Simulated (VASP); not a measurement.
# G0W0 gap of GaN against strain, part 3 of 4

How does the quasiparticle gap of GaN follow strain, and does the starting functional get the slope right? The cell is of the zinc-blende type, one of the forms listed for this formula, which need not be the common one. The start is a computed cell from the Materials Project.

VASP 6.6.1, plane waves and PAW; the level of theory is named at each step.

So far, quasiparticle gap on the mesh (eV): step 4 (G0W0) 2.87. Also gap on the k-mesh (eV): step 3 (empty bands) 1.72; step 5 (ground state of a strained cell, scale 0.94) 2.12.

## (7) G0W0, scale 0.94

This step: G0W0 on PBE; plane waves and PAW (Ga_d_GW, N_GW) (VASP 6.6.1).

G0W0 on the strained cell, with unchanged settings.

INCAR

```
SYSTEM = GaN
PREC = Accurate
ENCUT = 450
ISMEAR = 0
SIGMA = 0.01
LREAL = .FALSE.
GGA = PE
NBANDS = 96
ALGO = EVGW0
NELMGW = 1
ENCUTGW = 150
NOMEGA = 48
PRECFOCK = Fast
NBANDSGW = 24
LWAVE = .FALSE.
LCHARG = .FALSE.
```

POSCAR

```
GaN
1.0
    0.0000000000      2.2074978911      2.2074978911
    2.2074978911      0.0000000000      2.2074978911
    2.2074978911      2.2074978911      0.0000000000
Ga N
1 1
Direct
    0.0000000000      0.0000000000      0.0000000000
    0.2500000000      0.2500000000      0.2500000000
```

KPOINTS

```
Automatic mesh
0
Gamma
6 6 6
0 0 0
```

PAW data sets: Ga_d_GW and N_GW (PBE family, release 64).

Command:

```console
$ mpirun -np 8 vasp_std
```

Log:

```text
[banner, memory and clock lines left out]
running    8 mpi-ranks, on    1 nodes
[...]
[... a notice as in an earlier step ...]

 [... a notice as in an earlier step ...]

 LDA part: xc-table for (Slater+PW92), standard interpolation
 found WAVECAR, reading the header
 POSCAR, INCAR and KPOINTS ok, starting setup
[...]
reading WAVECAR
 the WAVECAR file was read successfully
 initial charge from wavefunction
 available memory per node:     33.88 GB, setting MAXMEM to     34689

 The Fermi energy was updated, please check that it is located mid-gap
 values below the HOMO (VB) or above the LUMO (CB) will cause erroneous energies
 E-fermi :   6.8445

 calculate exact exchange contribution
 the WAVEDER file was read successfully
energies w=
    0.000    0.000    0.782    0.000    1.562    0.000    2.335    0.000
    3.099    0.000    3.852    0.000    4.593    0.000    5.321    0.000
    6.035    0.000    6.736    0.000    7.424    0.000    8.102    0.000
[...]
total number of BLAS operations        611.61 Gflops
NQ=  12   -0.3333    0.3333    0.0000,
|.........|.........|.........|.........|.........|.........|.........|.........
[... 3 lines left out ...]
|.........|.........|.........|.........|.........|.........|.........|.........
 performed      10907000 updates of chi_q(r,r)
 total number of BLAS operations        710.60 Gflops
NQ=  14    0.5000    0.3333    0.1667,
|.........|.........|.........|.........|.........|.........|.........|.........
 performed      12166000 updates of chi_q(r,r)
 total number of BLAS operations        794.07 Gflops
NQ=  15   -0.3333    0.3333    0.1667,
|.........|.........|.........|.........|.........|.........|.........|.........
 performed      13352000 updates of chi_q(r,r)
 total number of BLAS operations        874.38 Gflops
NQ=  16   -0.3333    0.5000    0.1667,
|.........|.........|.........|.........|.........|.........|.........|.........
 performed      14330000 updates of chi_q(r,r)
 total number of BLAS operations        940.65 Gflops
 resolving degeneracies of screened two electron integrals

 calculate QP shifts <psi_nk| G(iteration)W_0 |psi_nk>: iteration 1
 entering main loop
```

The job ended after 49 s (8 MPI ranks of Intel Xeon 6975P-C (Granite Rapids), shared host; peak memory 1.4 GiB).

Parts of OUTCAR (step 7):

```text
 QP shifts <psi_nk| G(iteration)W_0 |psi_nk>: iteration 1
 for sc-GW calculations column KS-energies equals QP-energies in previous step
 and V_xc(KS)=  KS-energies - (<T + V_ion + V_H > + <T+V_H+V_ion>^1  + <V_x>^1)
 k-point   1 :       0.0000    0.0000    0.0000
  band No.  KS-energies  QP-energies   sigma(KS)   V_xc(KS)     V^pw_x(r,r')   Z            occupation Imag(sigma)
    ...
      6      -7.4010     -10.4599     -25.9200     -21.8051     -35.1784       0.7433       2.0000       0.1875
      7       5.7859       5.1706     -18.7978     -18.0044     -21.7538       0.7754       2.0000       0.0933
      8       5.7859       5.1706     -18.7978     -18.0044     -21.7538       0.7754       2.0000       0.0933
      9       5.7859       5.1706     -18.7978     -18.0044     -21.7538       0.7754       2.0000       0.0933
     10       7.9030       8.5490     -12.7304     -13.5319      -9.0451       0.8059       0.0000      -0.0613
     11      16.4638      17.2287     -10.6992     -11.6525      -5.5133       0.8023       0.0000      -0.1278
     12      16.4638      17.2287     -10.6992     -11.6525      -5.5133       0.8023       0.0000      -0.1278
     13      16.4638      17.2287     -10.6992     -11.6525      -5.5133       0.8023       0.0000      -0.1278
    ...

[... 2 parts as in an earlier step ...]

[... 1 further part left out ...]
[key lines of the parts left out:]
E-fermi :   6.8445
```

The gap is now 3.378 eV, +509 meV against the unstrained cell. Spin-orbit coupling is left out.

## (8) Ground state of a strained cell, scale 0.97

This step: PBE; plane waves and PAW (Ga_d_GW, N_GW) (VASP 6.6.1).

The volume is scaled by 0.97, at the same cutoff, mesh and band count, and the chain is run again.

INCAR

```
SYSTEM = GaN
PREC = Accurate
ENCUT = 450
EDIFF = 1E-08
NELM = 100
ISMEAR = 0
SIGMA = 0.01
LREAL = .FALSE.
ALGO = Normal
GGA = PE
NBANDS = 15
LORBIT = 11
LWAVE = .TRUE.
LCHARG = .FALSE.
KPAR = 8
```

POSCAR

```
GaN
1.0
    0.0000000000      2.2307364187      2.2307364187
    2.2307364187      0.0000000000      2.2307364187
    2.2307364187      2.2307364187      0.0000000000
Ga N
1 1
Direct
    0.0000000000      0.0000000000      0.0000000000
    0.2500000000      0.2500000000      0.2500000000
```

KPOINTS is that of step 7.

Command:

```console
$ mpirun -np 8 vasp_std
```

Log:

```text
[... set-up lines as in an earlier step ...]
 entering main loop
       N       E                     dE             d eps       ncg     rms          rms(c)
DAV:   1     0.121272570092E+03    0.12127E+03   -0.10552E+04   520   0.178E+03
DAV:   2    -0.659681632113E+01   -0.12787E+03   -0.12186E+03   536   0.360E+02
DAV:   3    -0.140143483950E+02   -0.74175E+01   -0.73734E+01   599   0.999E+01
DAV:   4    -0.141413977781E+02   -0.12705E+00   -0.12703E+00   599   0.148E+01
[...]
DAV:  12    -0.120887429422E+02   -0.16345E-05   -0.81665E-06   529   0.327E-02    0.324E-03
DAV:  13    -0.120887427664E+02    0.17576E-06   -0.53854E-07   756   0.102E-02    0.357E-04
DAV:  14    -0.120887427722E+02   -0.57662E-08   -0.19203E-08   468   0.213E-03
   1 F= -.12088743E+02 E0= -.12088743E+02  d E =-.252965E-13
 writing wavefunctions
```

Wall time 1.6 s (8 MPI ranks); peak memory 1.1 GiB; 6.7 s of CPU time.

OUTCAR, selected parts (step 8):

```text
  Total        1.3330047      1.3330047      1.3330047      0.0000000      0.0000000      0.0000000
  in kB       96.1983205     96.1983205     96.1983205      0.0000000      0.0000000      0.0000000
  external PRESSURE =      96.1983205 kB  Pullay stress =       0.0000000 kB

 POSITION                                       TOTAL-FORCE (eV/Angst)
 -----------------------------------------------------------------------------------
      0.00000      0.00000      0.00000        -0.000000      0.000000      0.000000
      1.11537      1.11537      1.11537         0.000000     -0.000000     -0.000000
 -----------------------------------------------------------------------------------
    total drift:                                0.000014      0.000014      0.000015

  FREE ENERGIE OF THE ION-ELECTRON SYSTEM (eV)
  ---------------------------------------------------
  free  energy   TOTEN  =       -12.0887427722 eV

  energy  without entropy=      -12.0887427722  energy(sigma->0) =      -12.08874277

[... 1 part as in an earlier step ...]

[... 2 further parts left out ...]
[key lines of the parts left out:]
E-fermi :   5.4737
```

The run ends at a pressure of 9.62 GPa.

## (9) Empty bands, scale 0.97

The empty bands are made again, for the run that follows.

INCAR

```
SYSTEM = GaN
PREC = Accurate
ENCUT = 450
ISMEAR = 0
SIGMA = 0.01
LREAL = .FALSE.
GGA = PE
NBANDS = 96
ALGO = Exact
NELM = 1
LWAVE = .TRUE.
LCHARG = .FALSE.
LOPTICS = .TRUE.
NEDOS = 1000
CSHIFT = 0.1
```

POSCAR is that of step 8.

KPOINTS is that of step 8.

Command:

```console
$ mpirun -np 8 vasp_std
```

Log:

```text
[... set-up lines as in an earlier step ...]
 entering main loop
       N       E                     dE             d eps       ncg     rms          rms(c)
DIA:   1    -0.120887427893E+02   -0.12089E+02    0.00000E+00     0   0.000E+00
   1 F= -.12088743E+02 E0= -.12088743E+02  d E =-.575823E-41
 writing wavefunctions
 optical routines
 imaginary and real dielectric function
 recalculating local potential from charge density
 direction            1
 direction            2
 direction            3
```

Run time: 2 s. Hardware: 8 MPI ranks; peak memory 0.92 GiB.

From OUTCAR (step 9):

```text
  Total        1.3326092      1.3326092      1.3326092      0.0000000      0.0000000      0.0000000
  in kB       96.1697823     96.1697823     96.1697823      0.0000000      0.0000000      0.0000000
  external PRESSURE =      96.1697823 kB  Pullay stress =       0.0000000 kB

 POSITION                                       TOTAL-FORCE (eV/Angst)
 -----------------------------------------------------------------------------------
      0.00000      0.00000      0.00000         0.000000     -0.000000     -0.000000
      1.11537      1.11537      1.11537        -0.000000      0.000000      0.000000
 -----------------------------------------------------------------------------------
    total drift:                                0.000014      0.000014      0.000015

  FREE ENERGIE OF THE ION-ELECTRON SYSTEM (eV)
  ---------------------------------------------------
  free  energy   TOTEN  =       -12.0887427893 eV

  energy  without entropy=      -12.0887427893  energy(sigma->0) =      -12.08874279

[... 2 parts as in an earlier step ...]

[... 1 further part left out ...]
[key lines of the parts left out:]
E-fermi :   5.5194
```

## (10) G0W0, scale 0.97

This step: G0W0 on PBE; plane waves and PAW (Ga_d_GW, N_GW) (VASP 6.6.1).

INCAR

```
SYSTEM = GaN
PREC = Accurate
ENCUT = 450
ISMEAR = 0
SIGMA = 0.01
LREAL = .FALSE.
GGA = PE
NBANDS = 96
ALGO = EVGW0
NELMGW = 1
ENCUTGW = 150
NOMEGA = 48
PRECFOCK = Fast
NBANDSGW = 24
LWAVE = .FALSE.
LCHARG = .FALSE.
```

POSCAR is that of step 9.

KPOINTS is that of step 9.

Command:

```console
$ mpirun -np 8 vasp_std
```

Log:

```text
[banner, memory and clock lines left out]
running    8 mpi-ranks, on    1 nodes
[...]
[... a notice as in an earlier step ...]

 [... a notice as in an earlier step ...]

 LDA part: xc-table for (Slater+PW92), standard interpolation
 found WAVECAR, reading the header
 POSCAR, INCAR and KPOINTS ok, starting setup
[...]
reading WAVECAR
 the WAVECAR file was read successfully
 initial charge from wavefunction
 available memory per node:     33.55 GB, setting MAXMEM to     34351

 The Fermi energy was updated, please check that it is located mid-gap
 values below the HOMO (VB) or above the LUMO (CB) will cause erroneous energies
 E-fermi :   6.3870

 calculate exact exchange contribution
 the WAVEDER file was read successfully
energies w=
    0.000    0.000    0.767    0.000    1.531    0.000    2.289    0.000
    3.039    0.000    3.777    0.000    4.504    0.000    5.218    0.000
    5.918    0.000    6.605    0.000    7.281    0.000    7.945    0.000
[...]
total number of BLAS operations        625.20 Gflops
NQ=  12   -0.3333    0.3333    0.0000,
|.........|.........|.........|.........|.........|.........|.........|.........
 performed      10357000 updates of chi_q(r,r)
 total number of BLAS operations        689.74 Gflops
NQ=  13    0.5000    0.5000    0.0000,
|.........|.........|.........|.........|.........|.........|.........|.........
 performed      10907000 updates of chi_q(r,r)
 total number of BLAS operations        726.99 Gflops
NQ=  14    0.5000    0.3333    0.1667,
|.........|.........|.........|.........|.........|.........|.........|.........
 performed      12166000 updates of chi_q(r,r)
 total number of BLAS operations        810.46 Gflops
NQ=  15   -0.3333    0.3333    0.1667,
|.........|.........|.........|.........|.........|.........|.........|.........
 performed      13352000 updates of chi_q(r,r)
 total number of BLAS operations        894.30 Gflops
NQ=  16   -0.3333    0.5000    0.1667,
|.........|.........|.........|.........|.........|.........|.........|.........
 performed      14330000 updates of chi_q(r,r)
 total number of BLAS operations        969.50 Gflops
 resolving degeneracies of screened two electron integrals

 calculate QP shifts <psi_nk| G(iteration)W_0 |psi_nk>: iteration 1
 entering main loop
```

The job ended after 49 s (8 MPI ranks; peak memory 1.5 GiB; 5.1 min of CPU time).

From OUTCAR (step 10):

```text
 QP shifts <psi_nk| G(iteration)W_0 |psi_nk>: iteration 1
 for sc-GW calculations column KS-energies equals QP-energies in previous step
 and V_xc(KS)=  KS-energies - (<T + V_ion + V_H > + <T+V_H+V_ion>^1  + <V_x>^1)
 k-point   1 :       0.0000    0.0000    0.0000
  band No.  KS-energies  QP-energies   sigma(KS)   V_xc(KS)     V^pw_x(r,r')   Z            occupation Imag(sigma)
    ...
      6      -7.7468     -10.7782     -25.9103     -21.8061     -35.1823       0.7386       2.0000       0.1901
      7       5.4270       4.8473     -18.6174     -17.8647     -21.5419       0.7701       2.0000       0.0947
      8       5.4270       4.8473     -18.6174     -17.8647     -21.5419       0.7701       2.0000       0.0947
      9       5.4270       4.8473     -18.6174     -17.8647     -21.5419       0.7701       2.0000       0.0947
     10       7.3471       7.9707     -12.6668     -13.4436      -9.0674       0.8028       0.0000      -0.0618
     11      15.9117      16.6452     -10.6191     -11.5381      -5.4400       0.7981       0.0000      -0.1324
     12      15.9117      16.6452     -10.6191     -11.5381      -5.4400       0.7981       0.0000      -0.1324
     13      15.9117      16.6452     -10.6191     -11.5381      -5.4400       0.7981       0.0000      -0.1324
    ...

[... 2 parts as in an earlier step ...]

[... 1 further part left out ...]
[key lines of the parts left out:]
E-fermi :   6.3870
```

The gap is now 3.123 eV, +254 meV against the unstrained cell. Spin-orbit coupling is left out.

## (11) Ground state of a strained cell, scale 1.03

This step: PBE; plane waves and PAW (Ga_d_GW, N_GW) (VASP 6.6.1).

The volume is scaled by 1.03, at the same cutoff, mesh and band count, and the chain is run again.

INCAR

```
SYSTEM = GaN
PREC = Accurate
ENCUT = 450
EDIFF = 1E-08
NELM = 100
ISMEAR = 0
SIGMA = 0.01
LREAL = .FALSE.
ALGO = Normal
GGA = PE
NBANDS = 15
LORBIT = 11
LWAVE = .TRUE.
LCHARG = .FALSE.
KPAR = 8
```

POSCAR

```
GaN
1.0
    0.0000000000      2.2758139458      2.2758139458
    2.2758139458      0.0000000000      2.2758139458
    2.2758139458      2.2758139458      0.0000000000
Ga N
1 1
Direct
    0.0000000000      0.0000000000      0.0000000000
    0.2500000000      0.2500000000      0.2500000000
```

KPOINTS is that of step 10.

Command:

```console
$ mpirun -np 8 vasp_std
```

Log:

```text
[... set-up lines as in an earlier step ...]
 entering main loop
       N       E                     dE             d eps       ncg     rms          rms(c)
DAV:   1     0.106646383837E+03    0.10665E+03   -0.10570E+04   552   0.174E+03
DAV:   2    -0.724873072275E+01   -0.11390E+03   -0.10802E+03   522   0.341E+02
DAV:   3    -0.139824538934E+02   -0.67337E+01   -0.66996E+01   585   0.946E+01
DAV:   4    -0.140941584821E+02   -0.11170E+00   -0.11169E+00   557   0.136E+01
[...]
DAV:  12    -0.121359956822E+02   -0.14941E-05   -0.67952E-06   536   0.330E-02    0.260E-03
DAV:  13    -0.121359955631E+02    0.11913E-06   -0.46434E-07   711   0.899E-03    0.338E-04
DAV:  14    -0.121359955713E+02   -0.82059E-08   -0.15645E-08   494   0.207E-03
   1 F= -.12135996E+02 E0= -.12135996E+02  d E =-.162238E-78
 writing wavefunctions
```

Wall time 1.6 s (8 MPI ranks); peak memory 1.1 GiB.

OUTCAR, selected parts (step 11):

```text
  Total       -0.2634978     -0.2634978     -0.2634978      0.0000000     -0.0000000      0.0000000
  in kB      -17.9080095    -17.9080095    -17.9080095      0.0000000     -0.0000000      0.0000000
  external PRESSURE =     -17.9080095 kB  Pullay stress =       0.0000000 kB

 POSITION                                       TOTAL-FORCE (eV/Angst)
 -----------------------------------------------------------------------------------
      0.00000      0.00000      0.00000        -0.000000      0.000000     -0.000000
      1.13791      1.13791      1.13791         0.000000     -0.000000      0.000000
 -----------------------------------------------------------------------------------
    total drift:                                0.000018      0.000018      0.000018

  FREE ENERGIE OF THE ION-ELECTRON SYSTEM (eV)
  ---------------------------------------------------
  free  energy   TOTEN  =       -12.1359955713 eV

  energy  without entropy=      -12.1359955713  energy(sigma->0) =      -12.13599557

[... 1 part as in an earlier step ...]

[... 2 further parts left out ...]
[key lines of the parts left out:]
E-fermi :   4.9202
```

The run ends at a pressure of -1.79 GPa.

## (12) Empty bands, scale 1.03

The empty bands are made again, for the run that follows.

INCAR

```
SYSTEM = GaN
PREC = Accurate
ENCUT = 450
ISMEAR = 0
SIGMA = 0.01
LREAL = .FALSE.
GGA = PE
NBANDS = 96
ALGO = Exact
NELM = 1
LWAVE = .TRUE.
LCHARG = .FALSE.
LOPTICS = .TRUE.
NEDOS = 1000
CSHIFT = 0.1
```

POSCAR is that of step 11.

KPOINTS is that of step 11.

Command:

```console
$ mpirun -np 8 vasp_std
```

Log:

```text
[... set-up lines as in an earlier step ...]
 entering main loop
       N       E                     dE             d eps       ncg     rms          rms(c)
DIA:   1    -0.121359955869E+02   -0.12136E+02    0.00000E+00     0   0.000E+00
   1 F= -.12135996E+02 E0= -.12135996E+02  d E =-.372538E-13
 writing wavefunctions
 optical routines
 imaginary and real dielectric function
 recalculating local potential from charge density
 direction            1
 direction            2
 direction            3
```

Wall time 2.2 s (8 MPI ranks); peak memory 0.95 GiB.

From OUTCAR (step 12):

```text
  Total       -0.2639171     -0.2639171     -0.2639171      0.0000000     -0.0000000      0.0000000
  in kB      -17.9365065    -17.9365065    -17.9365065      0.0000000     -0.0000000      0.0000000
  external PRESSURE =     -17.9365065 kB  Pullay stress =       0.0000000 kB

 POSITION                                       TOTAL-FORCE (eV/Angst)
 -----------------------------------------------------------------------------------
      0.00000      0.00000      0.00000         0.000000      0.000000     -0.000000
      1.13791      1.13791      1.13791        -0.000000     -0.000000      0.000000
 -----------------------------------------------------------------------------------
    total drift:                                0.000018      0.000018      0.000018

  FREE ENERGIE OF THE ION-ELECTRON SYSTEM (eV)
  ---------------------------------------------------
  free  energy   TOTEN  =       -12.1359955869 eV

  energy  without entropy=      -12.1359955869  energy(sigma->0) =      -12.13599559

[... 2 parts as in an earlier step ...]

[... 1 further part left out ...]
[key lines of the parts left out:]
E-fermi :   4.8354
```

## Going back to the frequency grid

The main run discussed here is from a later part, so its input isn't shown above.

The frequency grid of the run of G0W0 on PBE for GaN with 96 bands and a gap of 2.379 eV drew no warning, which doesn't mean that it is fine enough. With NOMEGA = 48 and the range left to VASP, the grid reaches 212 eV, and near 10 eV its points lie 0.49 eV apart. Unless CSHIFT is set, fewer frequencies also mean a wider broadening of the response, and a wide broadening shifts the quasiparticle levels.

The cure is more frequencies, with the end of the grid's dense part (OMEGAMAX) set by hand. CSHIFT is fixed as well, or the broadening would change with every grid. After a fresh ground state and empty bands, the GW step runs with these changes:

```diff
-NOMEGA = 48
+NOMEGA = 384
+MAXMEM = 1400
+OMEGAMAX = 30
+CSHIFT = 0.2
```

MAXMEM only caps each rank's memory. Started by `mpirun -np 8 vasp_std`, it gives these band edges in OUTCAR:

```text
 k-point   1 :       0.0000    0.0000    0.0000
  band No.  KS-energies  QP-energies   sigma(KS)   V_xc(KS)     V^pw_x(r,r')   Z            occupation Imag(sigma)
    ...
      9       4.4991       4.0463     -18.0949     -17.4872     -20.9665       0.7452       2.0000       0.0304
     10       5.8443       6.3766     -12.5121     -13.1958      -9.1456       0.7785       0.0000      -0.0426
```

All runs of the test:

| run | NOMEGA | OMEGAMAX (eV) | CSHIFT (eV) | spacing near 10 eV (eV) | gap (eV) | wall time |
| --- | --- | --- | --- | --- | --- | --- |
| first run | 48 | default | default | 0.49 | 2.379 | 48 s |
| the same again | 48 | default | default | 0.49 | 2.379 | 72 s |
| test | 192 | 30 | 0.4 | 0.30 | 2.360 | 84 s |
| test | 192 | 30 | 0.2 | 0.30 | 2.329 | 82 s |
| rerun | 384 | 30 | 0.2 | 0.15 | 2.330 | 96 s |

Doubling the grid from 192 to 384 points moves the gap by 1 meV. Halving the broadening from 0.4 to 0.2 eV moves it by 31 meV. The rerun is thus converged in the frequency integration to about 0.03 eV. The first run was on 8 MPI ranks of Intel Xeon 6975P-C (Granite Rapids), shared host. The new runs used another build of VASP 6.6.1, on 8 MPI ranks of AMD EPYC (Zen 4) in a virtual machine, shared host.

Each of these GW runs was repeated in this way:

| run | first gap (eV) | rerun (eV) | change (eV) | NOMEGA | last doubling (eV) | wall time, on various hosts |
| --- | --- | --- | --- | --- | --- | --- |
| G0W0 on PBE, first cell vector 3.187 Å | 2.869 | 2.839 | -0.030 | 48 → 384 | 0.000 | 49 s (8 ranks) → 1.7 min (8 ranks) |
| G0W0 on PBE, first cell vector 3.122 Å (step 7) | 3.378 | 3.356 | -0.022 | 48 → 384 | 0.000 | 49 s (8 ranks) → 2.3 min (8 ranks) |
| G0W0 on PBE, first cell vector 3.155 Å (step 10) | 3.123 | 3.098 | -0.026 | 48 → 384 | 0.000 | 49 s (8 ranks) → 2.3 min (8 ranks) |
| G0W0 on PBE, first cell vector 3.249 Å | 2.379 | 2.330 | -0.049 | 48 → 384 | +0.001 | 48 s (8 ranks) → 96 s (8 ranks) |

The coarse grids put every gap too high, by 0.02 to 0.05 eV. The reruns' values replace them. Differences between these gaps change by up to 0.026 eV. Any other number above that rests on the quasiparticle levels is still that of the coarse grid. Convergence in the bands, the response cutoff and the k mesh is a separate matter, which this test doesn't settle.

(Part 3 of 4 ends here.)

[Lines on the potential files, build, host, timing and source positions are cut from VASP's logs without a mark.]

[Logs are printed without paths, hosts, clocks, repeated set-up lines and the standing remarks that a program may print on its own settings, such as how far it seeks lower states.]

[Hosts, paths, dates, database ids (printed as entryN), source tags and the programs' standing remarks are cut or masked in the printed files.]

[Pressures printed for these runs are not shown converged in the cutoff: they can be off by several GPa and have the wrong sign.]

[In band tables of VASP the shares of atoms and orbitals are scaled to a sum of 1 inside the atoms' spheres.]
